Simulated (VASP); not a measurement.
# Cl on the Cs site in Cs2LiYCl6, part 8 of 10

How easily does Cl on the Cs site form in Cs2LiYCl6? The host is relaxed first, then a supercell is run with and without the defect. The start is a cell from a database of measured crystal structures.

VASP 6.6.1, plane waves and PAW; the level of theory is named at each step.

So far. Step 8 (The defect cell): The 12 first neighbours (Cl) lie 3.58 Å from the site in the perfect crystal and 3.62 Å on average from the atom on it after the relaxation (+0.9 %). Step 8 (The defect cell): Levels at the Fermi energy are partly filled: the carrier is shared among close levels or spread over a band.

## 10. Going on with the relaxation

Level of this step: LDA; plane waves and PAW (Cl, Cs_sv, Y_sv, Li) (VASP).

The relaxation goes on from where it stopped.

This cell carries charge +2, set by NELECT and balanced by a uniform background.

File INCAR:

```
SYSTEM = Cs15Li8Y8Cl49
PREC = Normal
ENCUT = 300
EDIFF = 1E-05
NELM = 120
ISMEAR = 0
SIGMA = 0.05
LREAL = Auto
ALGO = Fast
GGA = CA
NELECT = 572
LORBIT = 11
LWAVE = True
LCHARG = .FALSE.
IBRION = 2
NSW = 50
ISIF = 2
EDIFFG = -0.03
POTIM = 0.25
MAXMIX = 40
ISYM = 0
```

File POSCAR:

```
Cs15Li8Y8Cl49
1.0
    0.0000000000     10.1317993904     10.1317993904
   10.1317993904      0.0000000000     10.1317993904
   10.1317993904     10.1317993904      0.0000000000
Cl Cs Y Li
49 15 8 8
Direct
    0.4368140645      0.3502536696      0.4472759750
    0.3703857634      0.3717429467      0.1271394743
    0.3703770163      0.3684080014      0.6112142100
    0.3744690649      0.8724544068      0.1262940924
    0.3757243225      0.8721559359      0.6246897801
    0.8659825729      0.3771579074      0.1321380603
    0.8704741259      0.3761136485      0.6253870956
    0.8724589098      0.8717411093      0.1272795774
    0.8724510619      0.8727072888      0.6267041169
    0.1260919809      0.1275878661      0.3734029724
    0.1253117596      0.1266815773      0.8715097139
    0.1267118200      0.6300371643      0.3705433482
    0.1279200170      0.6263242364      0.8722801599
    0.6295331580      0.1270554821      0.3707797582
    0.6261438824      0.1284878066      0.8720362288
    0.6329017139      0.6244355805      0.3665207157
    0.6280803753      0.6275502900      0.8691812228
    0.3701329535      0.1293659895      0.3700694514
    0.3764031009      0.1337433043      0.8651557377
    0.3707363153      0.6404023350      0.3708685677
    0.3761811843      0.6247750233      0.8709625134
    0.8657116680      0.1331842002      0.3763811542
    0.8719486687      0.1275557753      0.8719589044
    0.8711948402      0.6244881600      0.3763882345
    0.8726963951      0.6265403344      0.8726356631
    0.1271717999      0.3717603037      0.3701871061
    0.1329422569      0.3771941465      0.8652370653
    0.1264150625      0.8723720696      0.3743735207
    0.1273007576      0.8717569768      0.8724611936
    0.6177031389      0.3689713509      0.3699930810
    0.6253295206      0.3761804896      0.8704422400
    0.6246869383      0.8720381717      0.3756301480
    0.6266702516      0.8727430131      0.8724308083
    0.1263557923      0.3737719654      0.1262734105
    0.1304056577      0.3720715896      0.6252987226
    0.1263161867      0.8727633115      0.1262689525
    0.1271497805      0.8724226554      0.6268927537
    0.6251365760      0.3720722630      0.1306637049
    0.6204407986      0.3709617591      0.6211393118
    0.6267758245      0.8724283092      0.1272239567
    0.6269498932      0.8711558303      0.6270957774
    0.3733664528      0.1276245496      0.1260961746
    0.3708750530      0.1269201163      0.6296473524
    0.3707475498      0.6296023307      0.1267591695
    0.3667775266      0.6233916953      0.6327724630
    0.8716153252      0.1267849520      0.1252076101
    0.8720514398      0.1284215427      0.6261922396
    0.8723327942      0.6263875168      0.1278328961
    0.8691191592      0.6275883864      0.6282553263
    0.3740995677      0.3741837218      0.8808826899
    0.3735717191      0.8766519679      0.3736044822
    0.3731852969      0.8764800618      0.8742707063
    0.8804684784      0.3741766458      0.3740333403
    0.8756175164      0.3732169770      0.8755596799
    0.8744227618      0.8763306689      0.3731677274
    0.8755154826      0.8748024378      0.8755127470
    0.1241611151      0.1247815996      0.1242314372
    0.1236105795      0.1230764920      0.6274508710
    0.1232547665      0.6278951261      0.1233630706
    0.1153072070      0.6318438880      0.6255625316
    0.6274256321      0.1231231310      0.1235774134
    0.6300674744      0.1136346120      0.6295072013
    0.6257273959      0.6313455088      0.1156590006
    0.6251187787      0.6262876680      0.6250542517
    0.9993580324      0.9978600132      0.9994501281
    0.9997501861      0.9998726946      0.5000713836
    0.9993636594      0.5013918205      0.9996826214
    0.0036649099      0.4996513247      0.4982097914
    0.5002238086      0.9997726133      0.9998038418
    0.4981784672      0.0032752678      0.4981239644
    0.4984359399      0.4994351585      0.0035789724
    0.4954792853      0.5168472995      0.4925086747
    0.2511745150      0.2499995339      0.2511837574
    0.2412952521      0.2418493035      0.7525181044
    0.2497487195      0.7457381829      0.2499616824
    0.2426063342      0.7548567010      0.7540862840
    0.7517689794      0.2426116873      0.2420318807
    0.7527810654      0.2448392513      0.7528134893
    0.7541756420      0.7548890058      0.2425222812
    0.7501631299      0.7507287511      0.7500830995
```

File KPOINTS:

```
Automatic mesh
0
Gamma
1 1 1
0 0 0
```

PAW data sets: Cl, Cs_sv, Y_sv and Li (LDA family, release 64).

Command:

```console
$ export OMP_NUM_THREADS=5
$ mpirun -np 1 vasp_gam
```

Output:

```text
[... set-up lines as in an earlier step ...]
 entering main loop
       N       E                     dE             d eps       ncg     rms          rms(c)
DAV:   1     0.515276249465E+04    0.51528E+04   -0.20898E+05   702   0.102E+03
DAV:   2     0.298237239395E+03   -0.48545E+04   -0.46550E+04  1037   0.281E+02
DAV:   3    -0.356969663143E+03   -0.65521E+03   -0.65133E+03   796   0.108E+02
DAV:   4    -0.383746361552E+03   -0.26777E+02   -0.26734E+02   884   0.227E+01
DAV:   5    -0.385130917900E+03   -0.13846E+01   -0.13841E+01  1076   0.436E+00BRMIX: very serious problems
 the old and the new charge density differ
 old charge density:   574.00000 new  571.99997
    0.930E+01
RMM:   6    -0.367657989024E+03    0.17473E+02   -0.33772E+01   713   0.603E+00    0.689E+01
RMM:   7    -0.371586608376E+03   -0.39286E+01   -0.39076E+01   801   0.602E+00    0.280E+01
RMM:   8    -0.367137142909E+03    0.44495E+01   -0.91101E+00   859   0.312E+00    0.102E+01
RMM:   9    -0.366816170434E+03    0.32097E+00   -0.62829E+00   768   0.262E+00    0.746E+00
[...]
RMM:  17    -0.366090637617E+03   -0.31111E-02   -0.47042E-03  1089   0.810E-02    0.159E+00
RMM:  18    -0.366087254794E+03    0.33828E-02   -0.31665E-03  1131   0.547E-02    0.101E+00
RMM:  19    -0.366084524096E+03    0.27307E-02   -0.12907E-03  1081   0.396E-02    0.161E-01
WARNING in EDDRMM: call to ZHEGV failed, returncode =   6  3    168
RMM:  20    -0.366084451536E+03    0.72560E-04   -0.38441E-04  1105   0.217E-02    0.620E-02
RMM:  21    -0.366084577469E+03   -0.12593E-03   -0.17242E-04   895   0.132E-02    0.235E-01
WARNING in EDDRMM: call to ZHEGV failed, returncode =   6  3    269
RMM:  22    -0.366084444527E+03    0.13294E-03   -0.82746E-05   785   0.931E-03    0.204E-02
RMM:  23    -0.366084443863E+03    0.66402E-06   -0.13882E-05   562   0.635E-03
   1 F= -.36608444E+03 E0= -.36604291E+03  d E =-.366084E+03
[... from here on, the cycles between the ionic steps are left out ...]
   2 F= -.36621152E+03 E0= -.36617003E+03  d E =-.127077E+00
[...]
WARNING in EDDRMM: call to ZHEGV failed, returncode =   8  4    173
   5 F= -.36663569E+03 E0= -.36659215E+03  d E =-.551245E+00
[...]
WARNING in EDDRMM: call to ZHEGV failed, returncode =   6  3    248
[...]
WARNING in EDDRMM: call to ZHEGV failed, returncode =   6  3    260
[...]
WARNING in EDDRMM: call to ZHEGV failed, returncode =   6  3    254
[...]
WARNING in EDDRMM: call to ZHEGV failed, returncode =   6  3    155
WARNING in EDDRMM: call to ZHEGV failed, returncode =   6  3    235
[...]
WARNING in EDDRMM: call to ZHEGV failed, returncode =   6  3    170
   9 F= -.36690650E+03 E0= -.36685971E+03  d E =-.114149E+00
[...]
WARNING in EDDRMM: call to ZHEGV failed, returncode =   6  3     78
[...]
WARNING in EDDRMM: call to ZHEGV failed, returncode =   8  4    166
[...]
WARNING in EDDRMM: call to ZHEGV failed, returncode =   6  3     76
WARNING in EDDRMM: call to ZHEGV failed, returncode =   6  3    262
[...]
WARNING in EDDRMM: call to ZHEGV failed, returncode =   6  3    198
  13 F= -.36702507E+03 E0= -.36697871E+03  d E =-.289412E-01
[...]
WARNING in EDDRMM: call to ZHEGV failed, returncode =   6  3     61
  17 F= -.36709316E+03 E0= -.36704652E+03  d E =-.499207E-01
[...]
WARNING in EDDRMM: call to ZHEGV failed, returncode =   6  3    180
[...]
WARNING in EDDRMM: call to ZHEGV failed, returncode =   6  3    220
  21 F= -.36715296E+03 E0= -.36710639E+03  d E =-.154071E-01
[...]
WARNING in EDDRMM: call to ZHEGV failed, returncode =   6  3    177
  25 F= -.36718796E+03 E0= -.36714144E+03  d E =-.139126E-01
[...]
WARNING in EDDRMM: call to ZHEGV failed, returncode =   6  3     67
  29 F= -.36721118E+03 E0= -.36716491E+03  d E =-.127814E-01
  33 F= -.36723203E+03 E0= -.36718588E+03  d E =-.961326E-02
[...]
WARNING in EDDRMM: call to ZHEGV failed, returncode =   8  4    279
  37 F= -.36724540E+03 E0= -.36719935E+03  d E =-.415895E-02
[...]
WARNING in EDDRMM: call to ZHEGV failed, returncode =   8  4    192
  41 F= -.36724982E+03 E0= -.36720375E+03  d E =-.441765E-02
[...]
WARNING in EDDRMM: call to ZHEGV failed, returncode =   6  3    194
WARNING in EDDRMM: call to ZHEGV failed, returncode =   6  3    227
[...]
WARNING in EDDRMM: call to ZHEGV failed, returncode =   6  3    281
  45 F= -.36725578E+03 E0= -.36720968E+03  d E =-.278381E-02
  49 F= -.36725758E+03 E0= -.36721150E+03  d E =-.182076E-02
  50 F= -.36725861E+03 E0= -.36721252E+03  d E =-.102439E-02
 trial-energy change:   -0.001024  1 .order   -0.001024   -0.001619   -0.000428
 step:   3.3532(harm=  3.3532)  dis= 0.00342  next Energy=  -367.258682 (dE=-0.110E-02)
 writing wavefunctions
```

Wall time 42 min (1 × NVIDIA H100 80GB HBM3, 81559 MiB with 1 MPI rank of AMD EPYC 7R13 (Zen 3), card shared with another run, shared host); peak memory 2 GiB.

OUTCAR, selected parts (step 10):

```text
 ion  position               nearest neighbor table
   1  0.437  0.350  0.447-   3 2.15  30 2.35  72 3.30
   2  0.370  0.372  0.127-  73 2.44  71 2.59
   3  0.370  0.368  0.611-   1 2.15  74 2.60  72 2.79
   4  0.374  0.872  0.126-  75 2.55  69 2.56
   5  0.376  0.872  0.625-  76 2.54  70 2.57
   6  0.866  0.377  0.132-  77 2.53  67 2.61
   7  0.870  0.376  0.625-  78 2.52  68 2.60
   8  0.872  0.872  0.127-  79 2.38  65 2.56
   9  0.872  0.873  0.627-  80 2.47  66 2.58
  10  0.126  0.128  0.373-  73 2.51  66 2.57
  11  0.125  0.127  0.872-  74 2.34  65 2.58
  12  0.127  0.630  0.371-  75 2.42  68 2.57
  13  0.128  0.626  0.872-  76 2.47  67 2.57
  14  0.630  0.127  0.371-  77 2.41  70 2.59
  15  0.626  0.128  0.872-  78 2.46  69 2.58
[...]
79  0.754  0.755  0.243-   8 2.38  40 2.46  48 2.47  32 2.54  24 2.55  16 2.55
  80  0.750  0.751  0.750-   9 2.47  33 2.48  49 2.48  25 2.48  17 2.49  41 2.49

 k-point     1 :       0.0000    0.0000    0.0000
  band No.  band energies     occupation
    ...
    283       0.1040      1.92629
    284       0.1208      1.81025
    285       0.1411      1.53979
    286       0.1487      1.39960
    287       0.1506      1.36069
    288       2.2125      0.00000
    289       4.8671      0.00000
    290       4.8770      0.00000
    291       4.8873      0.00000
    292       5.0105      0.00000
    ...

  Total      -15.6623401    -15.6438979    -12.1525763     -0.6278211      0.1420839      0.1025965
  in kB      -12.0636156    -12.0494108     -9.3602877     -0.4835671      0.1094374      0.0790230
  external PRESSURE =     -11.1577714 kB  Pullay stress =       0.0000000 kB

 POSITION                                       TOTAL-FORCE (eV/Angst)
 -----------------------------------------------------------------------------------
      8.16629      8.14672      7.58833         0.020279      0.040197     -0.003192
      5.07491      5.08818      7.53366         0.000775     -0.006992     -0.008214
      9.54937      9.55800      7.54921        -0.014873     -0.028840     -0.007142
     10.12146      4.96314     12.64737         0.006443      0.000353     -0.000053
     15.10569     10.13509     12.60085        -0.003200      0.001932     -0.010889
      4.94232     10.13143     12.65650         0.007854     -0.003241      0.003575
     10.12582     15.10997     12.60230         0.004363     -0.002640     -0.003929
     10.07712     10.10489     17.64517         0.017166      0.002135      0.002113
     15.18993     15.17958     17.69581         0.000927      0.002733     -0.016628
      5.06611      5.05505      2.59881        -0.000234      0.002645      0.006090
     10.22900     10.20448      2.51097        -0.001632      0.004755     -0.005105
     10.17670      5.10430      7.64477         0.006930     -0.001683      0.005512
     15.27076     10.13323      7.67684        -0.021136      0.001944     -0.008849
      5.11895     10.18391      7.64315        -0.009903     -0.001581     -0.004195
[...]
-----------------------------------------------------------------------------------
    total drift:                               -0.018125     -0.022667      0.020356

  FREE ENERGIE OF THE ION-ELECTRON SYSTEM (eV)
  ---------------------------------------------------
  free  energy   TOTEN  =      -367.2586054656 eV

  energy  without entropy=     -367.1664444601  energy(sigma->0) =     -367.21252496

[... 5 parts as in an earlier step ...]

[... 5 further parts left out ...]
[key lines of the parts left out:]
E-fermi :   0.1672
```

Relaxation path (22 of 50):

| step | energy less that of the first step (eV) | largest force (eV/Å) |
| --- | --- | --- |
| 1 | 0.0000 | 1.4742 |
| 3 | -0.4304 | 1.1868 |
| 6 | -0.6737 | 0.8556 |
| 8 | -0.7766 | 1.2904 |
| 10 | -0.8584 | 0.4861 |
| 13 | -0.9406 | 0.2874 |
| 15 | -0.9854 | 0.3930 |
| 17 | -1.0087 | 0.2757 |
| 20 | -1.0676 | 0.2198 |
| 22 | -1.0818 | 0.2074 |
| 24 | -1.0896 | 0.2414 |
| 27 | -1.1140 | 0.2953 |
| 29 | -1.1267 | 0.3579 |
| 31 | -1.1380 | 0.2107 |
| 34 | -1.1540 | 0.1340 |
| 36 | -1.1610 | 0.0895 |
| 38 | -1.1637 | 0.0564 |
| 41 | -1.1654 | 0.1150 |
| 43 | -1.1686 | 0.1578 |
| 45 | -1.1713 | 0.0486 |
| 48 | -1.1732 | 0.0853 |
| 50 | -1.1742 | 0.0451 |

The atoms that moved most (Å):

| atom | dx | dy | dz | length |
| --- | --- | --- | --- | --- |
| Cl1 | 0.086 | -0.811 | -0.386 | 0.902 |
| Cl3 | -0.376 | -0.387 | 0.064 | 0.544 |
| Cl30 | 0.041 | 0.202 | 0.284 | 0.351 |
| Cl35 | 0.127 | 0.017 | -0.200 | 0.237 |
| Cl6 | -0.218 | 0.019 | 0.061 | 0.227 |
| Cl16 | 0.168 | 0.079 | 0.084 | 0.204 |
| Cl45 | -0.126 | -0.001 | -0.148 | 0.195 |
| Y72 | -0.157 | 0.066 | 0.085 | 0.190 |

The run used up its steps with a largest force of 0.05 eV/Å at its last finished step, short of the threshold. The session uses it under a looser, picked bar, without proof that a minimum is near.

## Going back to the unfinished relaxation

The relaxation in step 10 stopped after 50 ionic steps without meeting its force threshold of 0.03 eV/Å, because NSW = 50 allowed no more. The sign is a missing line: its log doesn't end with «reached required accuracy». So its last structure isn't yet a minimum, and its CONTCAR becomes the POSCAR of a further run.

The new tries, beside the failed run:

| run | outcome | wall time |
| --- | --- | --- |
| first run | not converged after 50 ionic steps | 42 min |
| a restart from CONTCAR | converged after 2 ionic steps | 2.3 min |

The first run was on 1 × NVIDIA H100 80GB HBM3 (shared with other runs) with 1 MPI rank × 5 threads of AMD EPYC 7R13 (Zen 3), shared host. The rerun used another build of VASP 6.6.1, on 32 MPI ranks of AMD EPYC (Zen 4) in a virtual machine, shared host. The input that worked differs from the first in these lines:

```diff
-NSW = 50
+NSW = 200
```

VASP rounds the bands to 352 for these ranks. Started by `mpirun -np 32 vasp_gam`, it ends with:

```text
RMM:   2    -0.367258876814E+03   -0.67301E-04   -0.67619E-04   733   0.367E-02    0.667E-02
RMM:   3    -0.367258878924E+03   -0.21091E-05   -0.11061E-04   938   0.147E-02    0.298E-02
RMM:   4    -0.367258878652E+03    0.27198E-06   -0.15597E-05   432   0.503E-03
   2 F= -.36725888E+03 E0= -.36721283E+03  d E =-.289644E-03
 trial-energy change:   -0.000290  1 .order   -0.000285   -0.000328   -0.000241
 step:   3.7803(harm=  3.7803)  dis= 0.00366  next Energy=  -367.259210 (dE=-0.621E-03)
 reached required accuracy - stopping structural energy minimisation
 writing wavefunctions
```

Among its results: energy -367.2128 eV; no gap; pressure -1.12 GPa. The further steps changed the free energy by -0.3 meV for the cell. Wherever the unfinished run's energy is used above, it is off by that much.

(Continued in part 9 of 10.)

[Lines on the potential files, build, host, timing and source positions are cut from VASP's logs without a mark.]

[Logs are printed without paths, hosts, clocks, repeated set-up lines and the standing remarks that a program may print on its own settings, such as how far it seeks lower states.]

[Hosts, paths, dates, database ids (printed as entryN), source tags and the programs' standing remarks are cut or masked in the printed files.]

[In band tables of VASP the shares of atoms and orbitals are scaled to a sum of 1 inside the atoms' spheres.]

[Runs that stopped without an error message from VASP are left out.]
